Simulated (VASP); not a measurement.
# Vacuum and the quasiparticle gap of a sheet of MoSSe monolayer, part 3 of 5

How does the G0W0 gap of a single sheet of MoSSe monolayer depend on the vacuum between its repeats?

VASP 6.6.1, plane waves and PAW; the level of theory is named at each step.

So far, gap on the k-mesh (eV): step 4 (empty bands, box 11 Å) 1.56.

## (5) G0W0, box 11 Å, bands in the sums 200

This step: G0W0 on PBE, no spin polarisation; plane waves and PAW (Mo_sv_GW, S_GW, Se_GW) (VASP 6.6.1).

G0W0 keeps orbitals and screening fixed and shifts each of the lowest NBANDSGW levels once.

The input, INCAR:

```
SYSTEM = MoSeS
PREC = Accurate
ENCUT = 370
ISMEAR = 0
SIGMA = 0.01
LREAL = .FALSE.
GGA = PE
NBANDS = 200
LASPH = .TRUE.
ALGO = EVGW0
NELMGW = 1
ENCUTGW = 90
NOMEGA = 48
PRECFOCK = Fast
NBANDSGW = 24
LWAVE = .FALSE.
LCHARG = .FALSE.
```

The input, POSCAR:

```
MoSeS
1.0
    3.2525000000      0.0000000000      0.0000000000
   -1.6262500000      2.8167476258      0.0000000000
    0.0000000000      0.0000000000     11.0000000000
Mo S Se
1 1 1
Direct
    0.3333333333      0.6666666667      0.5054386355
    0.6666666667      0.3333333333      0.6442457864
    0.6666666667      0.3333333333      0.3503155781
```

The input, KPOINTS:

```
Automatic mesh
0
Gamma
9 9 1
0 0 0
```

Potentials, in the order of the species: Mo_sv_GW, S_GW and Se_GW (PBE family, release 64).

Started as:

```sh
mpirun -np 8 vasp_std
```

What it wrote:

```text
[banner, memory and clock lines left out]
running    8 mpi-ranks, on    1 nodes
 distrk:  each k-point on    8 cores,    1 groups
 distr:  one band on    1 cores,    8 groups

 POSCAR found type information on POSCAR MoS Se
 POSCAR found :  3 types and       3 ions
 [... a notice as in an earlier step ...]

|                                                                             |
|           W    W    AA    RRRRR   N    N  II  N    N   GGGG   !!!           |
|           W    W   A  A   R    R  NN   N  II  NN   N  G    G  !!!           |
|           W    W  A    A  R    R  N N  N  II  N N  N  G       !!!           |
|           W WW W  AAAAAA  RRRRR   N  N N  II  N  N N  G  GGG   !            |
|           WW  WW  A    A  R   R   N   NN  II  N   NN  G    G                |
|           W    W  A    A  R    R  N    N  II  N    N   GGGG   !!!           |
|                                                                             |
|     The default for ENCUTGWSOFT is different in this version of VASP.       |
|     please manually set ENCUTGWSOFT =90 in the INCAR file.                  |
|                                                                             |

 LDA part: xc-table for (Slater+PW92), standard interpolation
 found WAVECAR, reading the header
 POSCAR, INCAR and KPOINTS ok, starting setup
 FFT: planning ... GRIDC
 FFT: planning ... GRID_SOFT
 FFT: planning ... GRID
 reading WAVECAR
 the WAVECAR file was read successfully
 initial charge from wavefunction
 available memory per node:     22.80 GB, setting MAXMEM to     23344

 The Fermi energy was updated, please check that it is located mid-gap
 values below the HOMO (VB) or above the LUMO (CB) will cause erroneous energies
 E-fermi :   1.9326

 calculate exact exchange contribution
 the WAVEDER file was read successfully
|                                                                             |
|           W    W    AA    RRRRR   N    N  II  N    N   GGGG   !!!           |
|           W    W   A  A   R    R  NN   N  II  NN   N  G    G  !!!           |
|           W    W  A    A  R    R  N N  N  II  N N  N  G       !!!           |
|           W WW W  AAAAAA  RRRRR   N  N N  II  N  N N  G  GGG   !            |
|           WW  WW  A    A  R   R   N   NN  II  N   NN  G    G                |
|           W    W  A    A  R    R  N    N  II  N    N   GGGG   !!!           |
|                                                                             |
|     Automatic setting of frequency mesh for GW failed. Frequency mesh       |
|     properly not suitable for determining QP energies. Consider             |
|     increasing number of kpoints.                                           |
|                                                                             |

energies w=
    0.000    0.000    0.890    0.000    1.776    0.000    2.656    0.000
    3.526    0.000    4.384    0.000    5.228    0.000    6.057    0.000
    6.871    0.000    7.671    0.000    8.456    0.000    9.228    0.000
    9.989    0.000   10.741    0.000   11.486    0.000   12.226    0.000
   12.964    0.000   13.703    0.000   14.445    0.000   15.195    0.000
   15.956    0.000   16.730    0.000   17.524    0.000   18.341    0.000
   19.188    0.000   20.069    0.000   20.992    0.000   21.965    0.000
   22.997    0.000   24.100    0.000   25.287    0.000   26.574    0.000
   27.982    0.000   29.535    0.000   31.265    0.000   33.213    0.000
   35.430    0.000   37.986    0.000   40.974    0.000   44.525    0.000
   48.822    0.000   54.138    0.000   60.889    0.000   69.749    0.000
   81.883    0.000   99.486    0.000  127.261    0.000  177.428    0.000
 responsefunction array rank=     216
 LDA part: xc-table for (Slater+PW92), standard interpolation

 min. memory requirement per mpi rank    291.5 MB, per node   2332.4 MB

 allocating   6 responsefunctions rank=   216
 shmem allocating  48 responsefunctions rank=   216
 response function shared by NCSHMEM nodes    1
 Doing            6  frequencies on each core in blocks of           48
NQ=   1    0.0000    0.0000    0.0000,
|.........|.........|.........|.........|.........|.........|.........|.........
 performed        509000 updates of chi_q(r,r)
 total number of BLAS operations        188.24 Gflops
NQ=   2    0.1111    0.0000    0.0000,
|.........|.........|.........|.........|.........|.........|.........|.........
 performed       1421000 updates of chi_q(r,r)
 total number of BLAS operations        500.94 Gflops
NQ=   3    0.2222   -0.0000    0.0000,
|.........|.........|.........|.........|.........|.........|.........|.........
 performed       2333000 updates of chi_q(r,r)
 total number of BLAS operations        798.72 Gflops
NQ=   4    0.3333    0.0000    0.0000,
|.........|.........|.........|.........|.........|.........|.........|.........
 performed       3245000 updates of chi_q(r,r)
 total number of BLAS operations       1073.38 Gflops
NQ=   5    0.4444   -0.0000    0.0000,
|.........|.........|.........|.........|.........|.........|.........|.........
 performed       4157000 updates of chi_q(r,r)
 total number of BLAS operations       1315.11 Gflops
NQ=   6    0.1111    0.1111    0.0000,
|.........|.........|.........|.........|.........|.........|.........|.........
 performed       5155000 updates of chi_q(r,r)
 total number of BLAS operations       1637.87 Gflops
NQ=   7    0.2222    0.1111    0.0000,
|.........|.........|.........|.........|.........|.........|.........|.........
 performed       6326000 updates of chi_q(r,r)
 total number of BLAS operations       2001.56 Gflops
NQ=   8    0.3333    0.1111    0.0000,
|.........|.........|.........|.........|.........|.........|.........|.........
 performed       7497000 updates of chi_q(r,r)
 total number of BLAS operations       2343.44 Gflops
NQ=   9    0.4444    0.1111    0.0000,
|.........|.........|.........|.........|.........|.........|.........|.........
 performed       8495000 updates of chi_q(r,r)
 total number of BLAS operations       2625.80 Gflops
NQ=  10    0.2222    0.2222    0.0000,
|.........|.........|.........|.........|.........|.........|.........|.........
 performed       9493000 updates of chi_q(r,r)
 total number of BLAS operations       2935.85 Gflops
NQ=  11    0.3333    0.2222    0.0000,
|.........|.........|.........|.........|.........|.........|.........|.........
 performed      10664000 updates of chi_q(r,r)
 total number of BLAS operations       3284.92 Gflops
NQ=  12    0.3333    0.3333    0.0000,
|.........|.........|.........|.........|.........|.........|.........|.........
 performed      11278000 updates of chi_q(r,r)
 total number of BLAS operations       3489.55 Gflops
 resolving degeneracies of screened two electron integrals

 calculate QP shifts <psi_nk| G(iteration)W_0 |psi_nk>: iteration 1
 entering main loop
```

It took 2 min on 8 MPI ranks of Intel Xeon 6975P-C (Granite Rapids), shared host; peak memory 2.5 GiB; 16 min of CPU time.

From OUTCAR (step 5):

```text
   k-points           NKPTS =     12   k-points in BZ     NKDIM =     81   number of bands    NBANDS=    200

   NELECT =      26.0000    total number of electrons

 E-fermi :   1.9326

 QP shifts <psi_nk| G(iteration)W_0 |psi_nk>: iteration 1
 for sc-GW calculations column KS-energies equals QP-energies in previous step
 and V_xc(KS)=  KS-energies - (<T + V_ion + V_H > + <T+V_H+V_ion>^1  + <V_x>^1)
 k-point   1 :       0.0000    0.0000    0.0000
  band No.  KS-energies  QP-energies   sigma(KS)   V_xc(KS)     V^pw_x(r,r')   Z            occupation Imag(sigma)
    ...
     10      -0.7137      -1.3168     -12.6389     -11.8422     -14.8198       0.7569       2.0000       0.3660
     11      -0.0328      -0.1057     -15.9161     -15.8192     -17.1380       0.7517       2.0000       0.2432
     12      -0.0328      -0.1057     -15.9161     -15.8192     -17.1380       0.7517       2.0000       0.2432
     13       1.1517       1.0711     -15.1133     -15.0056     -15.9263       0.7485       2.0000       0.1961
     14       3.9553       4.7062     -14.3905     -15.3910     -10.7696       0.7505       0.0000      -0.3203
     15       3.9553       4.7062     -14.3905     -15.3910     -10.7696       0.7505       0.0000      -0.3203
     16       4.2849       4.9603     -13.7932     -14.6875     -10.1666       0.7552       0.0000      -0.3704
     17       4.2849       4.9603     -13.7932     -14.6875     -10.1666       0.7552       0.0000      -0.3704
    ...

 k-point   2 :       0.1111    0.0000    0.0000
  band No.  KS-energies  QP-energies   sigma(KS)   V_xc(KS)     V^pw_x(r,r')   Z            occupation Imag(sigma)
    ...
     10      -1.0959      -1.4938     -14.0201     -13.4890     -16.1534       0.7493       2.0000       0.3857
     11      -0.2473      -0.3553     -15.6990     -15.5551     -17.0562       0.7505       2.0000       0.2651
     12       0.0917      -0.2377     -14.1474     -13.7131     -15.6461       0.7587       2.0000       0.2581
     13       1.0747       1.0030     -15.3033     -15.2073     -16.1900       0.7467       2.0000       0.2030
     14       3.6247       4.3053     -13.5871     -14.4827     -10.1101       0.7600       0.0000      -0.3023
     15       3.7684       4.5015     -14.2066     -15.1805     -10.5667       0.7527       0.0000      -0.3219
     16       4.0015       4.7206     -14.4184     -15.3805     -10.8000       0.7475       0.0000      -0.3504
     17       4.2804       5.0233     -14.0879     -15.0709     -10.3651       0.7557       0.0000      -0.3476
    ...

[... 7 parts as in an earlier step ...]

[... 8 further parts left out ...]
```

Numbers from this step:

| Item | Value |
| --- | --- |
| quasiparticle gap on the mesh | 2.264 eV |
| smallest direct quasiparticle gap on the mesh | 2.264 eV |
| gap of the starting orbitals on the mesh | 1.562 eV |

GW takes the gap from 1.562 to 2.264 eV. The sheet keeps a typed, unrelaxed lattice constant, and the Coulomb interaction between its repeats isn't cut. Spin-orbit coupling is left out. The value holds for 200 bands, ENCUTGW = 90 eV and this mesh, and isn't shown to be converged in them. VASP warns that the automatic setting of its frequency mesh failed and advises more k points, so the value is in doubt.

## (6) Ground state with more vacuum, box 12.5 Å, height 12.5

This step: PBE, no spin polarisation; plane waves and PAW (Mo_sv_GW, S_GW, Se_GW) (VASP 6.6.1).

The cell is made 12.5 Å high around the same sheet, and the chain is run again; the band count grows with the volume, so that the sums reach the same energy.

The input, INCAR:

```
SYSTEM = MoSeS
PREC = Accurate
ENCUT = 370
EDIFF = 1E-08
NELM = 100
ISMEAR = 0
SIGMA = 0.01
LREAL = .FALSE.
ALGO = Normal
GGA = PE
NBANDS = 19
LASPH = .TRUE.
LORBIT = 11
LWAVE = .TRUE.
LCHARG = .FALSE.
KPAR = 8
```

The input, POSCAR:

```
MoSeS
1.0
    3.2525000000      0.0000000000      0.0000000000
   -1.6262500000      2.8167476258      0.0000000000
    0.0000000000      0.0000000000     12.5000000000
Mo S Se
1 1 1
Direct
    0.3333333333      0.6666666667      0.5047859992
    0.6666666667      0.3333333333      0.6269362920
    0.6666666667      0.3333333333      0.3682777087
```

KPOINTS is that of step 5.

Started as:

```sh
mpirun -np 8 vasp_std
```

What it wrote:

```text
[... set-up lines as in an earlier step ...]
 entering main loop
       N       E                     dE             d eps       ncg     rms          rms(c)
DAV:   1     0.160477824765E+03    0.16048E+03   -0.11819E+04   560   0.915E+02
DAV:   2    -0.866748998694E+01   -0.16915E+03   -0.16588E+03   653   0.336E+02
DAV:   3    -0.243716969599E+02   -0.15704E+02   -0.15583E+02   696   0.933E+01
DAV:   4    -0.249790011698E+02   -0.60730E+00   -0.60409E+00   816   0.200E+01
DAV:   5    -0.249846633590E+02   -0.56622E-02   -0.56502E-02   690   0.148E+00    0.100E+01
DAV:   6    -0.225933015586E+02    0.23914E+01   -0.30557E+01   748   0.389E+01    0.567E+00
DAV:   7    -0.217173389518E+02    0.87596E+00   -0.75800E+00   751   0.195E+01    0.271E+00
DAV:   8    -0.216698066071E+02    0.47532E-01   -0.51750E-01   650   0.552E+00    0.620E-01
DAV:   9    -0.216635177762E+02    0.62888E-02   -0.44530E-02   672   0.181E+00    0.233E-01
DAV:  10    -0.216623559945E+02    0.11618E-02   -0.71240E-03   730   0.738E-01    0.806E-02
DAV:  11    -0.216620354012E+02    0.32059E-03   -0.10883E-03   628   0.252E-01    0.434E-02
DAV:  12    -0.216617802413E+02    0.25516E-03   -0.61411E-04   676   0.144E-01    0.239E-02
DAV:  13    -0.216618105888E+02   -0.30347E-04   -0.17666E-04   694   0.106E-01    0.187E-02
DAV:  14    -0.216619477714E+02   -0.13718E-03   -0.66350E-05   653   0.518E-02    0.713E-03
DAV:  15    -0.216620570783E+02   -0.10931E-03   -0.14851E-05   514   0.259E-02    0.444E-03
DAV:  16    -0.216620885303E+02   -0.31452E-04   -0.52595E-06   565   0.125E-02    0.150E-03
DAV:  17    -0.216620955425E+02   -0.70123E-05   -0.16585E-06   682   0.742E-03    0.997E-04
DAV:  18    -0.216620967516E+02   -0.12091E-05   -0.30012E-07   625   0.420E-03    0.409E-04
DAV:  19    -0.216620971653E+02   -0.41371E-06   -0.72721E-08   554   0.110E-03    0.206E-04
DAV:  20    -0.216620972089E+02   -0.43529E-07   -0.18234E-08   514   0.653E-04    0.106E-04
DAV:  21    -0.216620972875E+02   -0.78613E-07   -0.10810E-08   434   0.468E-04    0.498E-05
DAV:  22    -0.216620972891E+02   -0.16571E-08   -0.70602E-10   368   0.245E-04
   1 F= -.21662097E+02 E0= -.21662097E+02  d E =-.386121E-80
 writing wavefunctions
```

Run time: 6.4 s. Hardware: 8 MPI ranks; peak memory 1.6 GiB; 47 s of CPU time.

OUTCAR, selected parts (step 6):

```text
   ENCUT  =  370.0 eV  27.19 Ry    5.21 a.u.   5.10  5.10 19.61*2*pi/ulx,y,z

   NELECT =      26.0000    total number of electrons

 E-fermi :   0.4723

 k-point     1 :       0.0000    0.0000    0.0000
  band No.  band energies     occupation
    ...
      9      -2.1161      2.00000
     10      -1.5370      2.00000
     11      -0.8513      2.00000
     12      -0.8513      2.00000
     13       0.3398      2.00000
     14       3.1379      0.00000
     15       3.1379      0.00000
     16       3.4657      0.00000
     17       3.4657      0.00000
     18       5.1037      0.00000
    ...

  Total       -0.0826402     -0.0826402     -0.0525865     -0.0000000      0.0000000     -0.0000000
  in kB       -1.1561833     -1.1561833     -0.7357155     -0.0000000      0.0000000     -0.0000000
  external PRESSURE =      -1.0160273 kB  Pullay stress =       0.0000000 kB

 POSITION                                       TOTAL-FORCE (eV/Angst)
 -----------------------------------------------------------------------------------
     -0.00000      1.87783      6.30982        -0.000000      0.000000     -0.036915
      1.62625      0.93892      7.83670        -0.000000     -0.000000      0.029620
      1.62625      0.93892      4.60347         0.000000     -0.000000      0.007294
 -----------------------------------------------------------------------------------
    total drift:                                0.000001     -0.000000      0.000304

  FREE ENERGIE OF THE ION-ELECTRON SYSTEM (eV)
  ---------------------------------------------------
  free  energy   TOTEN  =       -21.6620972891 eV

  energy  without entropy=      -21.6620972891  energy(sigma->0) =      -21.66209729

[... 2 parts as in an earlier step ...]

[... 14 further parts left out ...]
```

Numbers from this step:

| Quantity | Value |
| --- | --- |
| Fermi energy | 0.4723 eV |
| gap on the k-mesh | 1.556 eV |

## (7) Empty bands, box 12.5 Å, height 12.5

The empty bands are made again, for the run that follows.

The input, INCAR:

```
SYSTEM = MoSeS
PREC = Accurate
ENCUT = 370
ISMEAR = 0
SIGMA = 0.01
LREAL = .FALSE.
GGA = PE
NBANDS = 224
LASPH = .TRUE.
ALGO = Exact
NELM = 1
LWAVE = .TRUE.
LCHARG = .FALSE.
LOPTICS = .TRUE.
NEDOS = 1000
CSHIFT = 0.1
```

POSCAR is that of step 6.

KPOINTS is that of step 6.

Started as:

```sh
mpirun -np 8 vasp_std
```

What it wrote:

```text
[banner, memory and clock lines left out]
running    8 mpi-ranks, on    1 nodes
[...]
[... a notice as in an earlier step ...]

 LDA part: xc-table for (Slater+PW92), standard interpolation
 found WAVECAR, reading the header
  number of bands has changed, file:    19 present:   224
  trying to continue reading WAVECAR, but it might fail
 POSCAR, INCAR and KPOINTS ok, starting setup
[...]
reading WAVECAR
 random initialization beyond band           19
 the WAVECAR file was read successfully
 initial charge from wavefunction
 entering main loop
       N       E                     dE             d eps       ncg     rms          rms(c)
DIA:   1    -0.216620972917E+02   -0.21662E+02    0.00000E+00     0   0.000E+00
   1 F= -.21662097E+02 E0= -.21662097E+02  d E =-.519030E-60
 writing wavefunctions
 optical routines
 imaginary and real dielectric function
 recalculating local potential from charge density
 direction            1
 direction            2
 direction            3
```

It took 15 s on 8 MPI ranks; peak memory 2.2 GiB.

OUTCAR, selected parts (step 7):

```text
  Total       -0.0825223     -0.0825223     -0.0523638      0.0000000      0.0000000      0.0000000
  in kB       -1.1545338     -1.1545338     -0.7325989      0.0000000      0.0000000      0.0000000
  external PRESSURE =      -1.0138888 kB  Pullay stress =       0.0000000 kB

 POSITION                                       TOTAL-FORCE (eV/Angst)
 -----------------------------------------------------------------------------------
     -0.00000      1.87783      6.30982         0.000000     -0.000000     -0.036916
      1.62625      0.93892      7.83670        -0.000000      0.000000      0.029614
      1.62625      0.93892      4.60347        -0.000000     -0.000000      0.007301
 -----------------------------------------------------------------------------------
    total drift:                                0.000001     -0.000000      0.000329

  FREE ENERGIE OF THE ION-ELECTRON SYSTEM (eV)
  ---------------------------------------------------
  free  energy   TOTEN  =       -21.6620972917 eV

  energy  without entropy=      -21.6620972917  energy(sigma->0) =      -21.66209729

[... 1 part as in an earlier step ...]

[... 2 further parts left out ...]
[key lines of the parts left out:]
E-fermi :   0.4535
```

WAVECAR now holds 224 bands for 26 electrons.

## Rerun on a finer frequency grid

Before these numbers are used, one warning in the log of the run of step 5 needs an answer:

```text
 -----------------------------------------------------------------------------
|                                                                             |
|           W    W    AA    RRRRR   N    N  II  N    N   GGGG   !!!           |
|           W    W   A  A   R    R  NN   N  II  NN   N  G    G  !!!           |
|           W    W  A    A  R    R  N N  N  II  N N  N  G       !!!           |
|           W WW W  AAAAAA  RRRRR   N  N N  II  N  N N  G  GGG   !            |
|           WW  WW  A    A  R   R   N   NN  II  N   NN  G    G                |
|           W    W  A    A  R    R  N    N  II  N    N   GGGG   !!!           |
|                                                                             |
|     Automatic setting of frequency mesh for GW failed. Frequency mesh       |
|     properly not suitable for determining QP energies. Consider             |
|     increasing number of kpoints.                                           |
|                                                                             |
 -----------------------------------------------------------------------------
```

NOMEGA = 48 has to cover frequencies up to 177 eV, and near 10 eV its points are 0.75 eV apart. Its first step, 0.89 eV, is too large beside a starting gap of 1.56 eV. The warning suggests more k points, but the grid itself can be refined on the same mesh. A coarse grid also brings a wide broadening, because the default CSHIFT goes as OMEGAMAX/NOMEGA, and that shifts the quasiparticle levels.

The rerun takes more frequencies, sets the end of the grid's dense part (OMEGAMAX), and fixes CSHIFT so that grid and broadening can be tested one at a time. After a fresh ground state and empty bands, the GW step runs with these changes:

```diff
-NOMEGA = 48
+NOMEGA = 384
+MAXMEM = 1400
+OMEGAMAX = 30
+CSHIFT = 0.2
```

MAXMEM only caps each rank's memory. All runs of the test:

| run | NOMEGA | OMEGAMAX (eV) | CSHIFT (eV) | spacing near 10 eV (eV) | grid warning | gap (eV) | wall time |
| --- | --- | --- | --- | --- | --- | --- | --- |
| first run | 48 | default | default | 0.75 | yes | 2.264 | 2 min |
| the same again | 48 | default | default | 0.75 | yes | 2.264 | 3.1 min |
| test | 192 | 30 | 0.4 | 0.29 | no | 2.134 | 3.4 min |
| test | 192 | 30 | 0.2 | 0.29 | no | 2.131 | 2.8 min |
| rerun | 384 | 30 | 0.2 | 0.15 | no | 2.129 | 2.9 min |

Doubling the grid from 192 to 384 points moves the gap by 2 meV, and the warning is gone. Halving the broadening from 0.4 to 0.2 eV moves it by 4 meV. So the frequency integration is now good to about 0.02 eV. Differences are taken before rounding. The first run was on 8 MPI ranks of Intel Xeon 6975P-C (Granite Rapids), shared host. The new runs used another build of VASP 6.6.1, on 8 MPI ranks of AMD EPYC (Zen 4) in a virtual machine, shared host.

The quasiparticle gap on this mesh is 2.13 eV, not 2.26 eV: the first grid put it 0.13 eV (6 %) too high. The GW correction to the starting gap is +0.57 eV in place of +0.70 eV. Anything else that rests on VASP's first quasiparticle levels still carries the first grid's error. The reruns keep the bands, response cutoff and k mesh of the first, so they say nothing about convergence in those.

[end of part 3 of 5]

[Lines on the potential files, build, host, timing and source positions are cut from VASP's logs without a mark.]

[Logs are printed without paths, hosts, clocks, repeated set-up lines and the standing remarks that a program may print on its own settings, such as how far it seeks lower states.]

[Hosts, paths, dates, database ids (printed as entryN), source tags and the programs' standing remarks are cut or masked in the printed files.]

[Pressures printed for these runs are not shown converged in the cutoff: they can be off by several GPa and have the wrong sign.]

[In band tables of VASP the shares of atoms and orbitals are scaled to a sum of 1 inside the atoms' spheres.]
